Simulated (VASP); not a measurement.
# Cr (P6_3/mmc) in VASP: notebook

Cr is run at these levels: PBE; tasks: relaxation of cell and atoms, single point.

All numbers are computed with VASP 6.6.1; they aren't measurements. Logs are shortened: lines on timing, memory, paths and dates and some standing lists are left out, and cuts for length are marked.

## 1. The cell of the first run

It takes space group P6_3/mmc (No. 194, hexagonal). The conventional cell has a = 2.613 Å, b = 2.613 Å, c = 8.221 Å, α = 90.00°, β = 90.00°, γ = 120.00°. Cr (site symmetry 3m) has 10 Cr at 2.09 to 2.61 Å within 2.8 Å.

This isn't the form of Cr at room conditions, which is bcc.

## 2. Relaxation of cell and atoms, PBE

INCAR reads:

```
SYSTEM = Cr
PREC = Accurate
ENCUT = 600
EDIFF = 1E-7
ISMEAR = 0
SIGMA = 0.1
LREAL = .FALSE.
LASPH = .TRUE.
NELM = 60
ALGO = Fast
ISIF = 3
LWAVE = .FALSE.
LCHARG = .FALSE.
GGA = PE
IBRION = 2
NSW = 100
EDIFFG = -0.01
```

KPOINTS reads:

```
Automatic mesh
0
G
  21 21 6
  0 0 0
```

POSCAR reads:

```
Cr
1.0
    2.6127777593      0.0000000000      0.0000000000
   -1.3063888796      2.2627319140      0.0000000000
    0.0000000000      0.0000000000      8.2207318052
Cr
4
Direct
    0.3333333333      0.6666666667      0.3773586798
    0.6666666667      0.3333333333      0.8773586798
    0.6666666667      0.3333333333      0.6226413202
    0.3333333333      0.6666666667      0.1226413202
```

Potentials or basis: VASP PAW PBE potentials, release 64 (Cr_pv).

Launch:

```console
$ cat potpaw_PBE.64/Cr_pv/POTCAR > POTCAR
$ mpirun -np 1 vasp_std > vasp.out
```

OUTCAR:

```text
SYSTEM = Cr
   PREC = Accurate
   ENCUT = 600
   EDIFF = 1E-7
   ISMEAR = 0
   LREAL = .FALSE.
   LASPH = .TRUE.
   NELM = 60
   ISIF = 3
   GGA = PE
   IBRION = 2
   NSW = 100
   EDIFFG = -0.01

 ion  position               nearest neighbor table
   1  0.333  0.667  0.377-   4 2.09   3 2.52   3 2.52   3 2.52
   2  0.667  0.333  0.877-   3 2.09   4 2.52   4 2.52   4 2.52
   3  0.667  0.333  0.623-   2 2.09   1 2.52   1 2.52   1 2.52
   4  0.333  0.667  0.123-   1 2.09   2 2.52   2 2.52   2 2.52

  LATTYP: Found a hexagonal cell.
 ALAT       =     2.6127777593
 C/A-ratio  =     3.1463570814

  Lattice vectors:

 A1 = (   2.6127777593,   0.0000000000,   0.0000000000)
 A2 = (  -1.3063888796,   2.2627319140,   0.0000000000)
 A3 = (   0.0000000000,   0.0000000000,   8.2207318052)

Analysis of symmetry for initial positions (statically):
=====================================================================
 Subroutine PRICEL returns:
 Original cell was already a primitive cell.

 Routine SETGRP: Setting up the symmetry group for a
 hexagonal supercell.

 Subroutine GETGRP returns: Found 24 space group operations
 (whereof 12 operations were pure point group operations)
 out of a pool of 24 trial point group operations.

The static configuration has the point symmetry D_3d.
 The point group associated with its full space group is D_6h.

Analysis of symmetry for dynamics (positions and initial velocities):
=====================================================================
 Subroutine PRICEL returns:
 Original cell was already a primitive cell.

 Routine SETGRP: Setting up the symmetry group for a
 hexagonal supercell.

 Subroutine GETGRP returns: Found 24 space group operations
 (whereof 12 operations were pure point group operations)
 out of a pool of 24 trial point group operations.

The dynamic configuration has the point symmetry D_3d.
 The point group associated with its full space group is D_6h.

 Subroutine INISYM returns: Found 24 space group operations
 (whereof 12 operations are pure point group operations),
 and found     1 'primitive' translations

----------------------------------------------------------------------------------------

                                     Primitive cell

  volume of cell :      48.6011

  direct lattice vectors                    reciprocal lattice vectors
     2.612777759  0.000000000  0.000000000     0.382734428  0.220971825  0.000000000
    -1.306388880  2.262731914  0.000000000     0.000000000  0.441943650  0.000000000
     0.000000000  0.000000000  8.220731805     0.000000000  0.000000000  0.121643672

  length of vectors
     2.612777759  2.612777759  8.220731805     0.441943650  0.441943650  0.121643672

  position of ions in fractional coordinates (direct lattice)
     0.333333333  0.666666667  0.377358680
     0.666666667  0.333333333  0.877358680
     0.666666667  0.333333333  0.622641320
     0.333333333  0.666666667  0.122641320

  ion indices of the primitive-cell ions
   primitive index   ion index
                 1           1
                 2           2
                 3           3
                 4           4

----------------------------------------------------------------------------------------

 KPOINTS: Automatic mesh

Automatic generation of k-mesh.
 Grid dimensions read from file:
 generate k-points for:   21   21    6

 Generating k-lattice:

  Cartesian coordinates                     Fractional coordinates (reciprocal lattice)
     0.018225449  0.010522468  0.000000000     0.047619048  0.000000000  0.000000000
     0.000000000  0.021044936  0.000000000     0.000000000  0.047619048  0.000000000
     0.000000000  0.000000000  0.020273945     0.000000000  0.000000000  0.166666667

  Length of vectors
     0.021044936  0.021044936  0.020273945

  Shift w.r.t. Gamma in fractional coordinates (k-lattice)
     0.000000000  0.000000000  0.000000000

 Subroutine IBZKPT returns following result:
 ===========================================

 Found    192 irreducible k-points:

 Following reciprocal coordinates:
            Coordinates               Weight
  0.000000  0.000000  0.000000      1.000000
  0.047619  0.000000  0.000000      6.000000
  0.095238  0.000000  0.000000      6.000000
  0.142857  0.000000  0.000000      6.000000
  0.190476  0.000000  0.000000      6.000000
  0.238095  0.000000  0.000000      6.000000
[... 16 lines left out ...]
  0.142857  0.095238  0.000000     12.000000
  0.190476  0.095238  0.000000     12.000000
 [... further k-points ...]
   k-points           NKPTS =    192   k-points in BZ     NKDIM =    192   number of bands    NBANDS=     28
   number of dos      NEDOS =    301   number of ions     NIONS =      4
   total plane-waves  NPLWV =  40320
   dimension x,y,z NGX =    24 NGY =   24 NGZ =   70
   dimension x,y,z NGXF=    48 NGYF=   48 NGZF=  140
   ions per type =               4
   NGX,Y,Z   is equivalent  to a cutoff of  15.27, 15.27, 14.16 a.u.
   NGXF,Y,Z  is equivalent  to a cutoff of  30.54, 30.54, 28.31 a.u.
 SYSTEM =  Cr
   PREC   = accura    normal or accurate (medium, high low for compatibility)
   ISTART =      0    job   : 0-new  1-cont  2-samecut
   ICHARG =      2    charge: 1-file 2-atom 10-const
   ISPIN  =      1    spin polarized calculation?
   LNONCOLLINEAR =      F non collinear calculations
   LSORBIT =      F    spin-orbit coupling
   LASPH  =      T    aspherical Exc in radial PAW
   ENCUT  =  600.0 eV  44.10 Ry    6.64 a.u.   5.22  5.22 16.42*2*pi/ulx,y,z
   NELM   =     60;   NELMIN=  2; NELMDL= -5     # of ELM steps
   EDIFF  = 0.1E-06   stopping-criterion for ELM
   LREAL  =      F    real-space projection
   EDIFFG = -.1E-01   stopping-criterion for IOM
   NSW    =    100    number of steps for IOM
   IBRION =      2    ionic relax: 0-MD 1-quasi-New 2-CG
   NFREE  =      1    steps in history (QN), initial steepest desc. (CG)
   ISIF   =      3    stress and relaxation
   ISYM   =      2    0-nonsym 1-usesym 2-fastsym
   POTIM  = 0.5000    time-step for ionic-motion
   TEBEG  =    0.0;   TEEND  =   0.0 temperature during run
   PSTRESS=    0.0 pullay stress
   NELECT =      48.0000    total number of electrons
   NUPDOWN=      -1.0000    fix difference up-down
   EMIN   =  10.00;   EMAX   =-10.00  energy-range for DOS
   EFERMI =   0.00;   METHOD = LEGACY
   ISMEAR =     0;   SIGMA  =   0.10  broadening in eV -4-tet -1-fermi 0-gaus
   EFERMI_NEDOS =   21; number of points for ismear=-14 and -15
   IALGO  =     68    algorithm
   IMIX   =      4    mixing-type and parameters
     AMIX     =   0.40;   BMIX     =  1.00
     AMIX_MAG =   1.60;   BMIX_MAG =  1.00
  volume/ion in A,a.u.               =      12.15        81.99
  Fermi-wavevector in a.u.,A,eV,Ry     =   1.630321  3.080861 36.163576  2.657948
  Thomas-Fermi vector in A             =   2.722642
   LORBIT       =      0    0 simple, 1 ext, 2 COOP (PROOUT), +10 PAW based schemes
   GGA     = PE    functional components
   LHFCALC =     F    Hartree Fock is set to
   AEXX    =    0.0000 exact exchange contribution
   IVDW    =     0    specifies the selected vdW correction
   LEPSILON=     F    determine dielectric tensor
   LRPA    =     F    only Hartree local field effects (RPA)
 conjugate gradient relaxation of ions
 non-spin polarized calculation
 RMM-DIIS sequential band-by-band and
 Gauss-broadening in eV      SIGMA  =   0.10
  energy-cutoff  :      600.00
  volume of cell :       48.60
 maximum number of plane-waves:      1642
 NGX is ok and might be reduce to    24

--------------------------------------- Ionic step        1  -------------------------------------------

 number of electron      48.0000019 magnetization

 Free energy of the ion-electron system (eV)
  ---------------------------------------------------
  ext. energy  EPLUGINS =         0.00000000
  ---------------------------------------------------
  free energy    TOTEN  =       -35.45068008 eV

  energy without entropy =      -35.41703648  energy(sigma->0) =      -35.43385828

------------------------ aborting loop because EDIFF is reached ----------------------------------------

  FORCE on cell =-STRESS in cart. coord.  units (eV):
  Direction    XX          YY          ZZ          XY          YZ          ZX
  --------------------------------------------------------------------------------------
  -------------------------------------------------------------------------------------
  Total       -0.0879122     -0.0879122      0.0459146     -0.0000000      0.0000000      0.0000000
  in kB       -2.8981005     -2.8981005      1.5136149     -0.0000000      0.0000000      0.0000000
  external PRESSURE =      -1.4275287 kB  Pullay stress =       0.0000000 kB
[... 175 lines left out ...]
  energy  without entropy=      -35.4193043649  energy(sigma->0) =      -35.43606237

--------------------------------------- Ionic step        6  -------------------------------------------

 number of electron      48.0000025 magnetization

 Free energy of the ion-electron system (eV)
  ---------------------------------------------------
  ext. energy  EPLUGINS =         0.00000000
  ---------------------------------------------------
  free energy    TOTEN  =       -35.45290277 eV

  energy without entropy =      -35.41946866  energy(sigma->0) =      -35.43618572

 E-fermi :  10.2899     XC(G=0): -13.3071

 val. band max:       10.2888885693   @ k =   0.2857   0.2381   0.1667
 cond. band min:      10.2900526319   @ k =   0.1429   0.0476   0.5000
 fundamental gap:      0.0011640626
 Fermi energy:        10.2898856882

 k-point     1 :       0.0000    0.0000    0.0000
  band No.  band energies     occupation
      1     -33.4514      2.00000
      2     -32.9837      2.00000
      3     -32.3566      2.00000
      4     -32.3566      2.00000
      5     -32.3452      2.00000
      6     -32.2811      2.00000
[... 733 lines left out ...]
     27      10.7273      0.00000
     28      11.0501      0.00000

 [... further k-points ...]
[... 5 lines left out ...]
  --------------------------------------------------------------------------------------
  -------------------------------------------------------------------------------------
  Total       -0.0274143     -0.0274143      0.0123243     -0.0000000      0.0000000      0.0000000
  in kB       -0.9045920     -0.9045920      0.4066666     -0.0000000      0.0000000      0.0000000
  external PRESSURE =      -0.4675058 kB  Pullay stress =       0.0000000 kB
[... 19 lines left out ...]
  FREE ENERGIE OF THE ION-ELECTRON SYSTEM (eV)
  ---------------------------------------------------
  free  energy   TOTEN  =       -35.4529027716 eV

  energy  without entropy=      -35.4194686625  energy(sigma->0) =      -35.43618572

 reached required accuracy - stopping structural energy minimisation
```

Wall time 28 min (1 thread of Intel Xeon 6975P-C, shared host); peak memory 0.39 GiB.

What came out:

```yaml
Free_energy: -35.4529 eV
Relaxed_volume: 12.14 Å³/atom
Relaxed_cell: a = 2.610 Å, b = 2.610 Å, c = 8.233 Å, α = 90.00°, β = 90.00°, γ = 120.00°
Space_group_after_relaxing_to_0.1_Å: P6_3/mmc (No. 194)
Energy_gained_by_relaxing: 0.6 meV/atom
Ionic_steps: 6
Pressure_after_relaxing: 0.0 GPa
```

Step by step:
| step | energy change (eV) | largest force (eV/Å) | pressure (GPa) | volume (Å³) |
| --- | --- | --- | --- | --- |
| 1 | 0.0000 | 0.1199 | -0.14 | 48.60 |
| 2 | -0.0020 | 0.0366 | 0.19 | 48.52 |
| 3 | -0.0022 | 0.0055 | 0.27 | 48.50 |
| 4 | -0.0022 | 0.0026 | 0.23 | 48.49 |
| 5 | -0.0021 | 0.0057 | -0.35 | 48.62 |
| 6 | -0.0022 | 0.0003 | -0.05 | 48.56 |

Final structure:
```
Cr
1.0
     2.60956    0.00000    0.00000
    -1.30478    2.25995    0.00000
     0.00000    0.00000    8.23320
Cr
4
Direct
  0.33333 0.66667 0.37838
  0.66667 0.33333 0.87838
  0.66667 0.33333 0.62162
  0.33333 0.66667 0.12162
```

Caveat: the highest band isn't always empty, so the run may have too few bands; the run has no spin polarisation.

[end of part 1 of 2]

Refining the calculation:

The output of one of the VASP runs behind these results (Cr, PBE, 21×21×6 mesh) holds a warning:

```
Your highest band is occupied at some k-points! Unless you are
performing a calculation for an insulator or semiconductor, without
unoccupied bands, you have included TOO FEW BANDS!! Please increase
the parameter NBANDS in file INCAR to ensure that the highest band
is unoccupied at all k-points. It is always recommended to include
a few unoccupied bands to accelerate the convergence of
molecular-dynamics runs (even for insulators or semiconductors),
since the presence of unoccupied bands improves wavefunction
prediction and helps to suppress 'band-crossings'.
```

With 28 bands the highest one wasn't always empty. A run without an empty band can't tell whether further states should be occupied, and if they should, its results are off.

So the calculation was run again with this line in the INCAR, all else as before:

```
NBANDS = 40
```

The warning no longer appears.

|  | first run | second run |
| --- | --- | --- |
| energy per atom, σ → 0 (eV) | -8.8590 | -8.8590 |
| relaxed volume per atom (Å³) | 12.14 | 12.14 |
| relaxed length of the first cell vector (Å) | 2.610 | 2.609 |
| relaxed length of the third cell vector (Å) | 8.233 | 8.233 |

Here the values hardly move, which could only be known by checking.

Both runs used VASP 6.6.1, the later one in a build with local bug fixes. The second took 12 min on one core of an Intel Xeon 6975P-C, on a shared host.
